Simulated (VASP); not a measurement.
# Which face does Mo expose?

Aim: compare the low-index faces of Mo at one level of theory.

Main program and level: VASP 6.6.1; PBEsol; plane waves and PAW (Mo).

This is a report of a sequence of runs, with most program output left out.

## (1) The starting structure

The structure is cubic, space group Im-3m (No. 229). The conventional cell has a = 3.150 Å, b = 3.150 Å, c = 3.150 Å, α = 90.00°, β = 90.00°, γ = 90.00°. Nearest to Mo lie 8 Mo at 2.73 Å.

## (2) The bulk reference, job relaxation, k-mesh 17×17×17

The bulk crystal is relaxed first, so that the slabs are cut at this functional's lattice.

Input file INCAR:

```
SYSTEM = Mo
PREC = Accurate
ENCUT = 420
EDIFF = 1E-06
NELM = 120
ISMEAR = 1
SIGMA = 0.15
LREAL = .FALSE.
ALGO = Normal
GGA = PS
NBANDS = 9
LASPH = .TRUE.
LORBIT = 11
LWAVE = .FALSE.
LCHARG = .FALSE.
KPAR = 4
IBRION = 2
NSW = 30
ISIF = 3
EDIFFG = -0.01
POTIM = 0.4
```

Input file POSCAR:

```
Mo
1.0
   -1.5750000000      1.5750000000      1.5750000000
    1.5750000000     -1.5750000000      1.5750000000
    1.5750000000      1.5750000000     -1.5750000000
Mo
1
Direct
    0.0000000000      0.0000000000      0.0000000000
```

Input file KPOINTS:

```
Automatic mesh
0
Gamma
17 17 17
0 0 0
```

Potentials, in the order of the species: Mo (PBE family, release 64).

Started as:

```sh
$ mpirun -np 4 vasp_std
```

Wall time 38 s (4 MPI ranks of AMD EPYC 7571, shared host); peak memory 0.45 GiB; 2.2 min of CPU time.

The PAW data sets were made with PBE, which is usual practice but a small mismatch for other functionals. The data set Mo keeps the semicore shell frozen, which is cheaper and a little less accurate. The run keeps the 48 symmetry operations of its start, so it cannot find a distortion of lower symmetry.

Relaxation path:

| step | energy less that of the first step (eV) | largest force (eV/Å) | pressure (GPa) | volume (Å³) |
| --- | --- | --- | --- | --- |
| 1 | 0.0000 | 0.0000 | -7.47 | 15.63 |
| 2 | 0.0394 | 0.0000 | 19.30 | 14.35 |
| 3 | -0.0100 | 0.0000 | -0.15 | 15.22 |
| 4 | -0.0100 | 0.0000 | 0.00 | 15.21 |

| conventional cell, symmetrised | before | after | change |
| --- | --- | --- | --- |
| a (Å) | 3.150 | 3.122 | -0.9 % |
| b (Å) | 3.150 | 3.122 | -0.9 % |
| c (Å) | 3.150 | 3.122 | -0.9 % |
| volume (Å³/atom) | 15.63 | 15.21 | -2.7 % |

Final coordinates:

```cif
data_structure
_symmetry_space_group_name_H-M 'P 1'
_symmetry_Int_Tables_number 1
_cell_length_a 2.7034
_cell_length_b 2.7034
_cell_length_c 2.7034
_cell_angle_alpha 109.471
_cell_angle_beta 109.471
_cell_angle_gamma 109.471
_cell_volume 15.21
loop_
_atom_site_label
_atom_site_type_symbol
_atom_site_fract_x
_atom_site_fract_y
_atom_site_fract_z
_atom_site_occupancy
Mo1 Mo 0.00000 0.00000 0.00000 1
```

Numbers from this step:

| Item | Value |
| --- | --- |
| electronic cycles | 28 |
| electrons | 6 |
| free energy (TOTEN) | -11.81 eV |
| energy at zero smearing | -11.81 eV |
| Fermi energy | 7.055 eV |
| labelled metallic, from the levels on this mesh | yes |

The run ended after 4 ionic steps, 0.010 eV below its first step, once forces and stress met EDIFFG = -0.01.

Energy at zero smearing: -11.80904 eV.

## (3) The bulk reference, job self-consistent run, k-mesh 21×21×21

Input file INCAR:

```
SYSTEM = Mo
PREC = Normal
ENCUT = 320
EDIFF = 1E-06
NELM = 120
ISMEAR = 1
SIGMA = 0.15
LREAL = .FALSE.
ALGO = Fast
GGA = PS
NBANDS = 9
LASPH = .TRUE.
LORBIT = 11
LWAVE = .FALSE.
LCHARG = .FALSE.
KPAR = 4
```

Input file POSCAR:

```
Mo
1.0
   -1.5608308571      1.5608308571      1.5608308571
    1.5608308571     -1.5608308571      1.5608308571
    1.5608308571      1.5608308571     -1.5608308571
Mo
1
Direct
    0.0000000000      0.0000000000      0.0000000000
```

Input file KPOINTS:

```
Automatic mesh
0
Gamma
21 21 21
0 0 0
```

Started as:

```sh
$ mpirun -np 4 vasp_std
```

The job ended after 11 s (4 MPI ranks; peak memory 0.37 GiB; 34 s of CPU time).

Numbers from this step:

| Property | Result |
| --- | --- |
| electronic cycles | 11 |
| free energy (TOTEN) | -11.80 eV |
| energy at zero smearing | -11.80 eV |
| Fermi energy | 7.047 eV |

Energy at zero smearing: -11.80319 eV.

The run ends at a pressure of -0.96 GPa.

## (4) Relaxing the slab, 7 atoms, face Mo(110)

System of this step: Mo(110). The cell holds 7 atoms: 7 Mo. Cell: a = 3.122 Å, b = 2.703 Å, c = 28.244 Å, α = 90.0°, β = 90.0°, γ = 54.7°. It derives from Mo. 7 layers of bcc Mo, cut at this functional's lattice. Vacuum lies along c.

All atoms relax at the fixed cell.

Input file INCAR:

```
SYSTEM = Mo
PREC = Normal
ENCUT = 320
EDIFF = 1E-05
NELM = 120
ISMEAR = 1
SIGMA = 0.15
LREAL = .FALSE.
ALGO = Fast
GGA = PS
NBANDS = 28
LASPH = .TRUE.
LORBIT = 11
LWAVE = .FALSE.
LCHARG = .FALSE.
KPAR = 4
IBRION = 2
NSW = 40
ISIF = 2
EDIFFG = -0.03
POTIM = 0.4
MAXMIX = 40
```

Input file POSCAR:

```
Mo
1.0
    3.1216617142      0.0000000000      0.0000000000
    1.5608308571      2.2073481667      0.0000000000
    0.0000000000      0.0000000000     28.2440890001
Mo
7
Direct
    0.0000000000      0.0000000000      0.2655422900
    0.5000000000      0.0000000000      0.3436948600
    0.0000000000      0.0000000000      0.4218474300
    0.5000000000      0.0000000000      0.5000000000
    0.0000000000      0.0000000000      0.5781525700
    0.5000000000      0.0000000000      0.6563051400
    0.0000000000      0.0000000000      0.7344577100
```

Input file KPOINTS:

```
Automatic mesh
0
Gamma
13 13 1
0 0 0
```

Started as:

```sh
$ mpirun -np 4 vasp_std
```

Wall time 9.4 min (4 MPI ranks); peak memory 0.8 GiB.

The run keeps the 8 symmetry operations of its start, so it cannot find a distortion of lower symmetry.

The steps of the relaxation:

| step | energy less that of the first step (eV) | largest force (eV/Å) |
| --- | --- | --- |
| 1 | 0.0000 | 0.6923 |
| 2 | -0.0539 | 0.3856 |
| 3 | -0.0671 | 0.2238 |
| 4 | -0.0723 | 0.0807 |
| 5 | -0.0735 | 0.0526 |
| 6 | -0.0742 | 0.0477 |
| 7 | -0.0758 | 0.0381 |
| 8 | -0.0769 | 0.0365 |
| 9 | -0.0767 | 0.0599 |
| 10 | -0.0770 | 0.0087 |

The atoms that moved most (Å):

| atom | dx | dy | dz | length |
| --- | --- | --- | --- | --- |
| Mo7 | 0.000 | 0.000 | -0.093 | 0.093 |
| Mo1 | 0.000 | 0.000 | 0.093 | 0.093 |
| Mo6 | 0.000 | 0.000 | 0.014 | 0.014 |
| Mo2 | 0.000 | 0.000 | -0.014 | 0.014 |

The relaxed structure:

```xyz
7
Lattice="3.1217 0.0000 0.0000 1.5608 2.2073 0.0000 0.0000 0.0000 28.2441" Properties=species:S:1:pos:R:3
Mo    0.0000    0.0000    7.5929
Mo    1.5608    0.0000    9.6938
Mo    0.0000    0.0000   11.9141
Mo    1.5608    0.0000   14.1220
Mo    0.0000    0.0000   16.3300
Mo    1.5608    0.0000   18.5503
Mo    0.0000    0.0000   20.6512
```

This step gave:

| Item | Value |
| --- | --- |
| electronic cycles | 81 |
| electrons | 42 |
| free energy (TOTEN) | -79.9400 eV |
| energy at zero smearing | -79.9396 eV |
| Fermi energy | 1.815 eV |

The run ended after 10 ionic steps, 0.077 eV below its first step, once the forces on the free atoms met EDIFFG = -0.03.

The program warns that the highest band is occupied in this run, so too few bands may distort its numbers.

(Continued.)

[Lines on the potential files, build, host, timing and source positions are cut from VASP's logs without a mark.]

[Logs are printed without paths, hosts, clocks, repeated set-up lines and the standing remarks that a program may print on its own settings, such as how far it seeks lower states.]

[Hosts, paths, dates, database ids (printed as entryN), source tags and the programs' standing remarks are cut or masked in the printed files.]

[Runs that stopped without an error message from VASP are left out.]

[In band tables of VASP the shares of atoms and orbitals are scaled to a sum of 1 inside the atoms' spheres.]
